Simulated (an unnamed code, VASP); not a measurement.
# Cross-check of W2N between VASP and the unnamed code, part 2 of 2

Wanted: the spread between two codes on one cell, functional and k mesh. The cell is taken from a series of runs on this material, whose earlier steps may have relaxed, scaled, displaced or heated it; both programs get it as it stands.

VASP 6.6.1 and the unnamed code.

So far: Set-up; VASP: zone-centre phonons, PBE.

### 3. The unnamed code: zone-centre phonons, PBE

Level of this step: the unnamed code beside VASP: Kohn-Sham DFT, plane waves, PBE (unnamed code).

The unnamed code runs on its PAW soft_1 files.

The same cell, functional, mesh and smearing now go to the unnamed code, which takes its cutoff from its data sets.

input.yaml

```yaml
crystal:
  lattice:
    - [2.7796736243, 0.0, 0.0]
    - [-1.3898368121, 2.4554133323, 0.0]
    - [0.0, 0.0, 29.6237063742]
  atoms:
    - { symbol: "N", position: [0.0, 0.0, 0.3375674831] }
    - { symbol: W, position: [0.3308935808, 0.6617871616, 0.3859303942] }
    - { symbol: W, position: [0.6691064192, 0.3382128384, 0.289204572] }
  periodic: [true, true, false]
kpoints:
  mp_grid: { grid: [18, 18, 1] }
hamiltonian:
  xc: pbe
  pseudopotentials: { kind: paw, paw: { folder: soft_1 } }
scf:
  occupations: { method: methfessel_paxton, width: 0.2 }
output:
  eigenvalues: true
phonons:
  method: dfpt
```

Launch:

```console
dft run input.yaml --threads 4 --pin off --max-ram 16384MiB --backend cpu --events-out ev --progress --plain --runs-dir out
```

Numbers of over 12 decimals in the logs are rounded to 6 here.

What it wrote:

```text
Warning: crystal.symmetry: narrowed to the stabiliser of the run's FFT grids — unitary ops 4 → 2. A phonons.method: dfpt run fills in the rows of the dynamical matrix that it does not solve by its symmetry operations, which is exact only for operations that map its FFT grids onto themselves: filled in by any other, the frequencies could depend on the order in which like atoms are typed, or, by more than the grids' own error, on where the crystal sits among the grids' points. Excluded: 2 operations. The run can therefore solve more perturbations, solve them on more k-points, or both, and cost more. [rest of the remark cut]
Engine: dft, aarch64-unknown-linux-gnu
Pseudopotentials: kind: paw
Pseudopotential: N, paw, valence charge 5, recommended cutoff 420 eV (normal), soft_1/N.paw
Pseudopotential: W, paw, valence charge 14, recommended cutoff 420 eV (normal), soft_1/W.paw
Functional definition: PBE
  parameter kappa = 0.804
  parameter beta = 0.066725
  exchange = pbe_x(kappa = kappa, mu = beta*pi^2/3)
  correlation = pbe_c(beta = beta)
Crystal: 3 atoms, lattice volume = 202.189 Å³
Basis set: ecut = 420 eV, 3999 PW (Γ), exchange–correlation on 40×40×400 points (8 copies of the dense FFT grid, shifted against one another)
Bands: 21, of which v1, the nominal top of the filled ones, is band 17 counted from 1 (16 counted from 0)
Symmetry: 4 space group operations
k-points: 91 of 324 (irreducible under 2 space group operations, time reversal used)
Non-local potential: N, projectors of the file, l = 0: 2, l = 1: 2, l = 2: 1
Non-local potential: W, projectors of the file, l = 0: 3, l = 1: 2, l = 2: 2, l = 3: 1
PAW form: soft (Blöchl's): semilocal exchange-correlation on the pseudo side does not see the compensation charge
PAW one-centre angular grid: N, 110 points (default); XC on 64 Gauss nodes
PAW one-centre angular grid: W, 590 points (default); XC on 64 Gauss nodes
Initial density: superposition of atomic densities (neutral atoms: chi_scale 0, normalization atom)
Initial wavefunctions: pseudopotential atomic-orbital guess
Functional: x = pbe(κ = 0.804, μ = 0.219515), c = pbe(β = 0.066725)
SCF iter   1: F=—  HF=-21154.818958 eV  |F-HF|=—  |Δ(HF+E_count)|=         —  Δρ=5.42e-2  dr2=7.98e0  ethr=3.10e-3  ⟨swp⟩=11.6  Hψ=15641  notcnv=0
preconditioner: auto → LDOS  [metal: Δε(μ)=0.002 eV  Ē_g=8.236 eV  σ=0.200 eV  W_gap=0.01  n_scr=18 (ndim 8)  ℏωp=10.8 eV  f_vac=0.738  D(μ)=2.07/eV (n_scr^D=12)  β→1.0]
SCF iter   2: F=—  HF=-21153.206310 eV  |F-HF|=—  |Δ(HF+E_count)|=    1.61e0  S|Δr|=    0.00e0  Δρ=2.66e-2  dr2=1.11e0  ethr=3.10e-3  ⟨swp⟩=4.3  Hψ=6403  notcnv=0  defer=20
SCF iter   3: F=—  HF=-21152.944255 eV  |F-HF|=—  |Δ(HF+E_count)|=   2.62e-1  S|Δr|=    0.00e0  Δρ=3.90e-3  dr2=3.28e-2  ethr=3.10e-3  ⟨swp⟩=3.2  Hψ=4931  notcnv=0
SCF iter   4: F=—  HF=-21152.947784 eV  |F-HF|=—  |Δ(HF+E_count)|=   3.53e-3  S|Δr|=    0.00e0  Δρ=1.42e-3  dr2=7.09e-3  ethr=9.94e-5  ⟨swp⟩=3.4  Hψ=4316  notcnv=0
SCF iter   5: F=—  HF=-21152.946282 eV  |F-HF|=—  |Δ(HF+E_count)|=   1.50e-3  S|Δr|=    0.00e0  Δρ=4.39e-4  dr2=2.92e-4  ethr=2.15e-5  ⟨swp⟩=3.7  Hψ=4289  notcnv=0
SCF iter   6: F=—  HF=-21152.946419 eV  |F-HF|=—  |Δ(HF+E_count)|=   1.38e-4  S|Δr|=    0.00e0  Δρ=1.32e-4  dr2=5.54e-5  ethr=8.86e-7  ⟨swp⟩=3.9  Hψ=4816  notcnv=0
SCF iter   7: F=—  HF=-21152.946422 eV  |F-HF|=—  |Δ(HF+E_count)|=   2.25e-6  S|Δr|=    0.00e0  Δρ=4.32e-5  dr2=6.13e-6  ethr=1.68e-7  ⟨swp⟩=4.0  Hψ=4035  notcnv=0
SCF iter   8: F=—  HF=-21152.946426 eV  |F-HF|=—  |Δ(HF+E_count)|=   4.34e-6  S|Δr|=    0.00e0  Δρ=1.11e-5  dr2=3.68e-7  ethr=1.86e-8  ⟨swp⟩=3.6  Hψ=4391  notcnv=0
SCF iter   9: F=—  HF=-21152.946402 eV  |F-HF|=—  |Δ(HF+E_count)|=   2.44e-5  S|Δr|=    0.00e0  Δρ=2.75e-6  dr2=2.87e-8  ethr=1.12e-9  ⟨swp⟩=4.2  Hψ=4248  notcnv=0
SCF iter  10: F=—  HF=-21152.946402 eV  |F-HF|=—  |Δ(HF+E_count)|=   1.70e-8  S|Δr|=    0.00e0  Δρ=4.52e-7  dr2=3.42e-10  ethr=8.70e-11  ⟨swp⟩=3.9  Hψ=4589  notcnv=0
SCF iter  11: F=—  HF=-21152.946402 eV  |F-HF|=—  |Δ(HF+E_count)|=   4.69e-9  S|Δr|=    0.00e0  Δρ=1.17e-7  dr2=1.83e-11  ethr=1.04e-12  ⟨swp⟩=4.5  Hψ=5140  notcnv=0
SCF iter  12: F=-21152.946402 eV  HF=-21152.946402 eV  |F-HF|=7.28e-12  |Δ(HF+E_count)|=  4.73e-10  S|Δr|=    0.00e0  Δρ=2.57e-8  dr2=1.11e-12  ethr=1.00e-12  ⟨swp⟩=15.4  Hψ=16186  notcnv=0
SCF 1 converged in 12 iterations: F = -21152.946402 eV  dr2 = 1.11e-12
  greatest PAW one-centre occupation: 0.999 electrons in one spin orbital (limit 2), on the W atom at site 2 (counted from 0), in its partial waves of l = 0
DFPT response loops at Γ: preconditioner auto → none (partly filled bands, converged f_vac=0.741); β = 0.50; Broyden in place of MSR1
SCF converged after 12 iterations
Stability not checked: this state was not tested for a lower state beside it, because cold or Methfessel-Paxton smearing, or corrected tetrahedra, fill the levels in a way that the test cannot read (fill_not_monotonic; see scf.lower_state_search)
Free energy (F): -21152.946402 eV
Harris-Foulkes:  -21152.946402 eV  (|F-HF|=7.28e-12)
Internal energy: -21152.948177 eV  (E = F + TS)
E sigma→0 (E₀):  -21152.946846 eV
Entropy (-TS):   0.001776 eV (0.592 meV/atom)
Fermi energy:    -5.259763 eV
Step filling:    the computed levels leave a gap of 0.0219 eV = 0.1 smearing widths at the electron count; against every level under it full and every level over it empty, smearing changes F+E_penalty+E_count by +1.328 meV and its σ→0 estimate by +0.884 meV
--- Per-component energies (eV) ---
  E_band       = -1033.017835
  E_kinetic    = 968.386921
  E_local      = -84942.591213  (includes V_loc(G=0)·N_el)
  E_nonlocal   = -15.270416
  E_hartree    = 41917.037114
  E_xc         = -591.339337
  E_vxc        = -533.452622  (∫ρ·V_xc dr)
  E_paw        = -17283.215793  (= ΣΔE_a)
  E_vpaw       = -344.165761  (= ΣTr[D̂ρ^β])
  E_aug_tail   = 0.001111  (compensation charges beyond the density's cutoff)
  E_ewald      = 38794.043436
  E_smearing   = 0.001776  (= −TS)
  E_closure    = -0.000000  (closes the sum)
  Σ components = -21152.946402   (vs F -21152.946402, Δ=0.00e0)
--- Band table (eV; the first three rows and the last of 91) ---
  k-point 0: bands = [... 13 lower, -6.7234, -6.5386, -6.5345, -6.2200, -6.0904, -4.7941, -4.4160, -3.8731]
  k-point 1: bands = [... 13 lower, -6.9760, -6.6268, -6.5776, -5.9794, -5.9786, -4.9423, -4.4756, -3.6457]
  k-point 2: bands = [... 13 lower, -7.5433, -6.7960, -6.4558, -5.7427, -5.6508, -5.1394, -4.5205, -3.4609]
  k-point 90: bands = [... 13 lower, -7.2917, -7.0543, -6.5657, -5.0498, -4.0538, -3.6209, -2.2087, -2.0578]
--- Phonons (Γ-DFPT): 9 representative perturbations + reference, on 91 of 324 k-points (Σ response iterations 47) ---
  ASR residual: 6.177e-5 → 0.000e0 eV/Å²; symmetrization residual: 1.036e-5 eV/Å²
  The last average, over the group as it would stand without the narrowing to the FFT grids, took up to 2.883e-6 eV/Å² of the zone centre's force constants
  ASR residual per site (eV/Å²): 4.31e-5 6.18e-5 6.11e-5
  Γ frequencies (cm⁻¹): 0.00 0.00 0.00 81.37 89.59 138.68 277.99 296.29 585.40
  non-analytic LO–TO correction: not included (Born effective charges unavailable; polar crystals: no LO–TO splitting at Γ)
```

The job ended after 2.5 min (4 threads of Arm Neoverse V1, shared host; peak memory 1.3 GiB).

### 4. Comparison

Known differences besides the potentials themselves: the unnamed code cuts the interaction across the vacuum, VASP repeats the sheet with a dipole correction (LDIPOL); the data sets hold 33 valence electrons in the unnamed code (on its PAW soft_1 files) and 17 in VASP; the cutoff is 420 eV in the unnamed code and 600 eV in VASP. Total energies have different zeros and are not compared.

The two programs side by side:

```
                              quantity  unnamed  VASP  difference
frequency 1 of the sorted lists (cm⁻¹)     0.0  -37.7       +37.7
```

That frequency is where the two lists differ most. Here are all the zone-centre modes by rising frequency (cm⁻¹; imaginary ones negative). Three are rigid translations and should lie at zero:

```
program                                                     modes
 unnamed    0.0, 0.0, 0.0, 81.4, 89.6, 138.7, 278.0, 296.3, 585.4
   VASP  -37.7, -0.1, 0.0, 83.9, 91.7, 141.1, 292.8, 308.6, 552.4
```

Not compared: the zone-centre modes one by one (VASP has an acoustic mode far from zero). Where the cell holds vacuum, a pressure given here is an average over it and none of the material.

### 5. Outcome

| Property | Result |
| --- | --- |
| difference in frequency 1 of the sorted lists (zone-centre phonons, PBE) | 38 cm⁻¹ |

**Reading.** The difference in frequency 1 of the sorted lists is 38 cm⁻¹ (zone-centre phonons, PBE). The data sets hold unlike numbers of valence electrons (33 in the unnamed code and 17 in VASP), so part of the differences may come from the potentials. What causes the difference of the zone-centre phonons, PBE pair stays open here. Such differences can come from data sets, numerical settings and the points named under the comparisons, not from the functional's error against experiment.

### Going back: the dipole correction in a response run

The run discussed here is shown in an earlier part, not in this one.

The input of VASP's phonon run of W2N at PBE combines linear response (IBRION = 8) with the dipole correction (LDIPOL). VASP doesn't warn of that, but in this version the combination can spoil the modes that move atoms along the normal. The modes show it: a free slab can be moved in any direction at no cost, so three of them must be zero, yet only two lie within 10 cm⁻¹ of zero.

The rerun leaves the dipole correction out. Changes to INCAR:

```diff
-LDIPOL = .TRUE.
-IDIPOL = 3
-DIPOL = 0.5 0.5 0.338
-LVHAR = .TRUE.
-KPAR = 2
+KPAR = 8
```

KPAR shares the k points among the ranks. The runs of the test:

| run | LDIPOL |
| --- | --- |
| first run | on |
| rerun | off |
| finite displacements | on |

The modes in cm⁻¹, with imaginary ones negative and each column sorted, so that a row need not be the same vibration throughout:

| no. | first run | rerun | finite displacements | unnamed code, unchanged |
| --- | --- | --- | --- | --- |
| 1 | -37.7 | -0.4 | -0.1 | 0.0 |
| 2 | -0.1 | 0.0 | 0.0 | 0.0 |
| 3 | 0.0 | 0.0 | 0.0 | 0.0 |
| 4 | 83.9 | 83.9 | 83.9 | 81.4 |
| 5 | 91.7 | 91.7 | 91.5 | 89.6 |
| 6 | 141.1 | 141.1 | 140.5 | 138.7 |
| 7 | 292.8 | 292.8 | 292.2 | 278.0 |
| 8 | 308.6 | 308.6 | 307.7 | 296.3 |
| 9 | 552.4 | 600.4 | 600.3 | 585.4 |

Finite displacements (IBRION = 6) are an independent check, and do work with the dipole correction. Row by row, the rerun and that check differ by at most 0.9 cm⁻¹. The first run was on 2 MPI ranks of Intel Xeon Platinum 8488C (Sapphire Rapids), shared host. The new runs used another build of VASP 6.6.1, on 8 MPI ranks of AMD EPYC (Zen 3) in a virtual machine, shared host.

Row by row, the first run and the rerun differ most at no. 1 (-37.7 against -0.4 cm⁻¹) and no. 9 (552.4 against 600.4 cm⁻¹). Row by row, the rerun and the unnamed code differ most at no. 7 (292.8 against 278.0 cm⁻¹), no. 8 (308.6 against 296.3 cm⁻¹) and no. 9 (600.4 against 585.4 cm⁻¹). These values supersede the first ones. Other numbers and conclusions above still rest on the first settings, and may be off too.

[Lines on the potential files, build, host, timing and source positions are cut from VASP's logs without a mark.]

[Logs are printed without paths, hosts, clocks, repeated set-up lines and the standing remarks that a program may print on its own settings, such as how far it seeks lower states.]

[Hosts, paths, dates, database ids (printed as entryN), source tags and the programs' standing remarks are cut or masked in the printed files.]

[VASP runs that did not converge can be left out without a line of their own.]
